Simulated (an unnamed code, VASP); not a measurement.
# WO2 in two plane-wave programs, part 2 of 2

One calculation is typed for both programs; each brings its own data sets. How far apart do they land? The cell is taken from a series of runs on this material, whose earlier steps may have relaxed, scaled, displaced or heated it; both programs get it as it stands. Other levels of theory on this material are compared in a session of their own.

VASP 6.6.1 and the unnamed code.

So far: Set-up; VASP: zone-centre phonons, LDA.

## 3. The unnamed code: zone-centre phonons, LDA

Level of this step: the unnamed code beside VASP: Kohn-Sham DFT, plane waves, LDA (unnamed code).

The unnamed code runs on its PAW soft_1 files.

The same cell, functional (in two slightly different forms), mesh and smearing now go to the unnamed code, which takes its cutoff from its data sets.

input.yaml

```yaml
crystal:
  lattice:
    - [2.7689206996, 0.0, 0.0]
    - [-1.3844603498, 2.3979556669, 0.0]
    - [0.0, 0.0, 28.308]
  atoms:
    - { symbol: W, position: [0.0, 0.0, 0.3532570298] }
    - { symbol: O, position: [0.3333333333, 0.6666666667, 0.3967326661] }
    - { symbol: O, position: [0.6666666667, 0.3333333333, 0.3097813935] }
  periodic: [true, true, false]
kpoints:
  mp_grid: { grid: [18, 18, 1] }
hamiltonian:
  xc: lda
  pseudopotentials: { kind: paw, paw: { folder: soft_1 }, xc_functional: pbe }
scf:
  occupations: { method: methfessel_paxton, width: 0.2 }
output:
  eigenvalues: true
phonons:
  method: dfpt
```

Command:

```bash
$ dft run input.yaml --threads 4 --pin off --max-ram 16384MiB --backend cpu --events-out ev --progress --plain --runs-dir out
```

Numbers of over 12 decimals in the logs are rounded to 6 here.

Log:

```text
Warning: crystal.symmetry: narrowed to the stabiliser of the run's FFT grids — unitary ops 12 → 6. A phonons.method: dfpt run fills in the rows of the dynamical matrix that it does not solve by its symmetry operations, which is exact only for operations that map its FFT grids onto themselves: filled in by any other, the frequencies could depend on the order in which like atoms are typed, or, by more than the grids' own error, on where the crystal sits among the grids' points. Excluded: 6 operations. The run can therefore solve more perturbations, solve them on more k-points, or both, and cost more. [rest of the remark cut]
Engine: dft, x86_64-unknown-linux-gnu
Pseudopotentials: kind: paw
Pseudopotential: W, paw, valence charge 14, recommended cutoff 420 eV (normal), soft_1/W.paw
Pseudopotential: O, paw, valence charge 6, recommended cutoff 420 eV (normal), soft_1/O.paw
Functional definition: SPW92
  exchange = slater_x
  correlation = pw_c
Crystal: 3 atoms, lattice volume = 187.958 Å³
Basis set: ecut = 420 eV, 3671 PW (Γ), exchange–correlation on 40×40×384 points (8 copies of the dense FFT grid, shifted against one another)
Bands: 17, of which v1, the nominal top of the filled ones, is band 13 counted from 1 (12 counted from 0)
Symmetry: 12 space group operations
k-points: 91 of 324 (irreducible under 2 space group operations, time reversal used)
Non-local potential: W, projectors of the file, l = 0: 3, l = 1: 2, l = 2: 2, l = 3: 1
Non-local potential: O, projectors of the file, l = 0: 2, l = 1: 2, l = 2: 1
PAW form: soft (Blöchl's): semilocal exchange-correlation on the pseudo side does not see the compensation charge
PAW frozen core: W, regenerated for the run's functional, and the local potential with it (the file was generated under x = pbe(κ = 0.804, μ = 0.219515), c = pbe(β = 0.066725))
PAW frozen core: O, regenerated for the run's functional, and the local potential with it (the file was generated under x = pbe(κ = 0.804, μ = 0.219515), c = pbe(β = 0.066725))
PAW one-centre angular grid: W, 590 points (default); XC on 64 Gauss nodes
PAW one-centre angular grid: O, 110 points (default); XC on 64 Gauss nodes
Initial density: superposition of atomic densities (neutral atoms: chi_scale 0, normalization atom)
Initial wavefunctions: pseudopotential atomic-orbital guess
Functional: x = slater, c = lda
SCF iter   1: F=—  HF=-11243.122763 eV  |F-HF|=—  |Δ(HF+E_count)|=         —  Δρ=6.92e-2  dr2=9.78e0  ethr=3.10e-3  ⟨swp⟩=11.9  Hψ=13691  notcnv=0
preconditioner: auto → LDOS  [metal: Δε(μ)=0.113 eV  Ē_g=13.540 eV  σ=0.200 eV  W_gap=0.46  n_scr=16 (ndim 8)  ℏωp=11.5 eV  f_vac=0.797  D(μ)=1.51/eV (n_scr^D=10)  β→1.0]
SCF iter   2: F=—  HF=-11241.061900 eV  |F-HF|=—  |Δ(HF+E_count)|=    2.06e0  S|Δr|=    0.00e0  Δρ=2.88e-2  dr2=7.18e-1  ethr=3.10e-3  ⟨swp⟩=4.9  Hψ=5984  notcnv=0
SCF iter   3: F=—  HF=-11240.903164 eV  |F-HF|=—  |Δ(HF+E_count)|=   1.59e-1  S|Δr|=    0.00e0  Δρ=9.05e-3  dr2=1.21e-1  ethr=2.76e-3  ⟨swp⟩=4.1  Hψ=4603  notcnv=0
SCF iter   4: F=—  HF=-11240.880561 eV  |F-HF|=—  |Δ(HF+E_count)|=   2.26e-2  S|Δr|=    0.00e0  Δρ=2.39e-3  dr2=1.03e-2  ethr=4.65e-4  ⟨swp⟩=3.4  Hψ=3037  notcnv=0
SCF iter   5: F=—  HF=-11240.879275 eV  |F-HF|=—  |Δ(HF+E_count)|=   1.29e-3  S|Δr|=    0.00e0  Δρ=2.26e-4  dr2=4.93e-5  ethr=3.98e-5  ⟨swp⟩=3.5  Hψ=3648  notcnv=0
SCF iter   6: F=—  HF=-11240.879283 eV  |F-HF|=—  |Δ(HF+E_count)|=   7.50e-6  S|Δr|=    0.00e0  Δρ=5.55e-5  dr2=1.84e-6  ethr=1.90e-7  ⟨swp⟩=4.7  Hψ=4324  notcnv=0
SCF iter   7: F=—  HF=-11240.879388 eV  |F-HF|=—  |Δ(HF+E_count)|=   1.06e-4  S|Δr|=    0.00e0  Δρ=6.98e-6  dr2=6.26e-8  ethr=7.07e-9  ⟨swp⟩=3.6  Hψ=3545  notcnv=0
SCF iter   8: F=—  HF=-11240.879388 eV  |F-HF|=—  |Δ(HF+E_count)|=   6.44e-8  S|Δr|=    0.00e0  Δρ=1.29e-6  dr2=3.07e-9  ethr=2.41e-10  ⟨swp⟩=3.9  Hψ=4007  notcnv=0
SCF iter   9: F=—  HF=-11240.879388 eV  |F-HF|=—  |Δ(HF+E_count)|=   2.81e-8  S|Δr|=    0.00e0  Δρ=1.42e-7  dr2=1.84e-11  ethr=1.18e-11  ⟨swp⟩=3.7  Hψ=3503  notcnv=0
SCF iter  10: F=-11240.879388 eV  HF=-11240.879388 eV  |F-HF|=1.09e-11  |Δ(HF+E_count)|=  5.17e-10  S|Δr|=    0.00e0  Δρ=1.83e-8  dr2=2.01e-13  ethr=1.00e-12  ⟨swp⟩=17.9  Hψ=15605  notcnv=0
SCF 1 converged in 10 iterations: F = -11240.879388 eV  dr2 = 2.01e-13
  greatest PAW one-centre occupation: 0.999 electrons in one spin orbital (limit 2), on the W atom at site 0 (counted from 0), in its partial waves of l = 0
DFPT response loops at Γ: preconditioner auto → none (partly filled bands, converged f_vac=0.809); β = 0.50; Broyden in place of MSR1
SCF converged after 10 iterations
Stability not checked: this state was not tested for a lower state beside it, because cold or Methfessel-Paxton smearing, or corrected tetrahedra, fill the levels in a way that the test cannot read (fill_not_monotonic; see scf.lower_state_search)
Free energy (F): -11240.879388 eV
Harris-Foulkes:  -11240.879388 eV  (|F-HF|=1.09e-11)
Internal energy: -11240.880907 eV  (E = F + TS)
E sigma→0 (E₀):  -11240.879768 eV
Entropy (-TS):   0.001518 eV (0.506 meV/atom)
Fermi energy:    -6.587080 eV
--- Per-component energies (eV) ---
  E_band       = -709.764612
  E_kinetic    = 761.057193
  E_local      = -56297.679735  (includes V_loc(G=0)·N_el)
  E_nonlocal   = 89.340045
  E_hartree    = 27702.861624
  E_xc         = -406.906429
  E_vxc        = -412.777867  (∫ρ·V_xc dr)
  E_paw        = -8627.563102  (= ΣΔE_a)
  E_vpaw       = -255.429250  (= ΣTr[D̂ρ^β])
  E_aug_tail   = 0.001761  (compensation charges beyond the density's cutoff)
  E_ewald      = 25537.530643
  E_core_change = 0.477092  (= ΣΔE_core)
  E_smearing   = 0.001518  (= −TS)
  E_closure    = -0.000000  (closes the sum)
  Σ components = -11240.879388   (vs F -11240.879388, Δ=0.00e0)
--- Band table (eV; the first three rows and the last of 91) ---
  k-point 0: bands = [... 9 lower, -10.9380, -9.7023, -9.7023, -6.8564, -6.8564, -6.2871, -2.2049, -1.8262]
  k-point 1: bands = [... 9 lower, -10.7973, -9.9720, -9.8096, -6.8857, -6.7295, -6.2599, -2.0578, -1.9163]
  k-point 2: bands = [... 9 lower, -10.6583, -10.4983, -10.0635, -7.0306, -6.4047, -6.1379, -2.2319, -1.6912]
  k-point 90: bands = [... 9 lower, -12.3718, -11.7574, -10.7195, -6.7288, -5.9940, -3.0068, -1.0670, -0.2885]
--- Phonons (Γ-DFPT): 6 representative perturbations + reference, on 91 of 324 k-points (Σ response iterations 33) ---
  ASR residual: 1.258e-5 → 0.000e0 eV/Å²; symmetrization residual: 1.094e-5 eV/Å²
  The last average, over the group as it would stand without the narrowing to the FFT grids, took up to 6.419e-7 eV/Å² of the zone centre's force constants
  ASR residual per site (eV/Å²): 1.26e-5 1.19e-5 1.16e-5
  Γ frequencies (cm⁻¹): 0.00 0.00 0.00 365.34 365.34 435.82 435.82 634.58 648.62
  non-analytic LO–TO correction: not included (Born effective charges unavailable; polar crystals: no LO–TO splitting at Γ)
```

It took 18 s on 4 threads of AMD EPYC 9R45 (Zen 5), shared host; peak memory 1.1 GiB.

The column dr2 measures how far the density is from self-consistency, as an energy; F and HF (Harris–Foulkes) agree once it is small.

## 4. Comparison

Known differences besides the potentials themselves: the two LDA forms differ slightly; the unnamed code cuts the interaction across the vacuum, VASP repeats the sheet with a dipole correction (LDIPOL); the data sets hold 26 valence electrons in the unnamed code (on its PAW soft_1 files) and 18 in VASP; the cutoff is 420 eV in the unnamed code and 600 eV in VASP; VASP's log shows a relativistic correction to its local exchange, the unnamed code's none. Total energies have different zeros and are not compared.

Both answers:

| quantity | unnamed code | VASP | difference |
| --- | --- | --- | --- |
| frequency 9 of the sorted lists (cm⁻¹) | 648.6 | 701.0 | -52.4 |

That frequency is where the two lists differ most. Here are all the zone-centre modes by rising frequency (cm⁻¹; imaginary ones negative). Three are rigid translations and should lie at zero:

| program | modes |
| --- | --- |
| unnamed code | 0.0, 0.0, 0.0, 365.3, 365.3, 435.8, 435.8, 634.6, 648.6 |
| VASP | -35.4, -1.1, -1.1, 379.0, 379.0, 454.7, 454.7, 664.9, 701.0 |

Not compared: the zone-centre modes one by one (VASP has an acoustic mode far from zero). Where the cell holds vacuum, a pressure given here is an average over it and none of the material.

## 5. Outcome

| Property | Result |
| --- | --- |
| difference in frequency 9 of the sorted lists (zone-centre phonons, LDA) | -52 cm⁻¹ |

The difference in frequency 9 of the sorted lists is -52 cm⁻¹ (zone-centre phonons, LDA). The data sets hold unlike numbers of valence electrons (26 in the unnamed code and 18 in VASP), so part of the differences may come from the potentials. What causes the difference of the zone-centre phonons, LDA pair stays open here. 5 further pairs of this series are not shown here. How closely two codes agree says nothing of how well the functional describes the real material.

## Correction: the dipole correction in a response run

The run discussed here is shown in an earlier part, not in this one.

The input of VASP's phonon run of WO2 at LDA combines linear response (IBRION = 8) with the dipole correction (LDIPOL). VASP doesn't warn of that, but in this version the combination can spoil the modes that move atoms along the normal. The modes show it: a free slab can be moved in any direction at no cost, so three of them must be zero, yet only two lie within 10 cm⁻¹ of zero.

The rerun leaves the dipole correction out. Changes to INCAR:

```diff
-LDIPOL = .TRUE.
-IDIPOL = 3
-DIPOL = 0.5 0.5 0.353
-LVHAR = .TRUE.
-KPAR = 2
+KPAR = 4
```

KPAR shares the k points among the ranks. Before and after:

| run | LDIPOL |
| --- | --- |
| first run | on |
| rerun | off |
| finite displacements | on |

The modes in cm⁻¹, with imaginary ones negative and each column sorted, so that a row need not be the same vibration throughout:

| no. | first run | rerun | finite displacements | unnamed code, unchanged |
| --- | --- | --- | --- | --- |
| 1 | -35.4 | -1.1 | -0.3 | 0.0 |
| 2 | -1.1 | -1.1 | -0.3 | 0.0 |
| 3 | -1.1 | 0.0 | -0.2 | 0.0 |
| 4 | 379.0 | 379.0 | 382.1 | 365.3 |
| 5 | 379.0 | 379.0 | 382.1 | 365.3 |
| 6 | 454.7 | 454.7 | 450.7 | 435.8 |
| 7 | 454.7 | 454.7 | 450.7 | 435.8 |
| 8 | 664.9 | 643.9 | 645.1 | 634.6 |
| 9 | 701.0 | 662.2 | 662.1 | 648.6 |

Finite displacements (IBRION = 6) are an independent check, and do work with the dipole correction. Row by row, the rerun and that check differ by at most 4.1 cm⁻¹. Differences are taken before rounding. The first run was on 2 MPI ranks of Intel Xeon 6975P-C (Granite Rapids), shared host. The new runs used another build of VASP 6.6.1, on 4 MPI ranks of AMD EPYC (Zen 3) in a virtual machine, shared host.

Row by row, the first run and the rerun differ most at no. 1 (-35.4 against -1.1 cm⁻¹), no. 8 (664.9 against 643.9 cm⁻¹) and no. 9 (701.0 against 662.2 cm⁻¹). Row by row, the rerun and the unnamed code differ most at no. 4 (379.0 against 365.3 cm⁻¹), no. 6 (454.7 against 435.8 cm⁻¹) and no. 7 (454.7 against 435.8 cm⁻¹). The new values replace the first ones. The other numbers above are still those of the first settings.

[Lines on the potential files, build, host, timing and source positions are cut from VASP's logs without a mark.]

[Logs are printed without paths, hosts, clocks, repeated set-up lines and the standing remarks that a program may print on its own settings, such as how far it seeks lower states.]

[Hosts, paths, dates, database ids (printed as entryN), source tags and the programs' standing remarks are cut or masked in the printed files.]

[VASP runs that did not converge can be left out without a line of their own.]
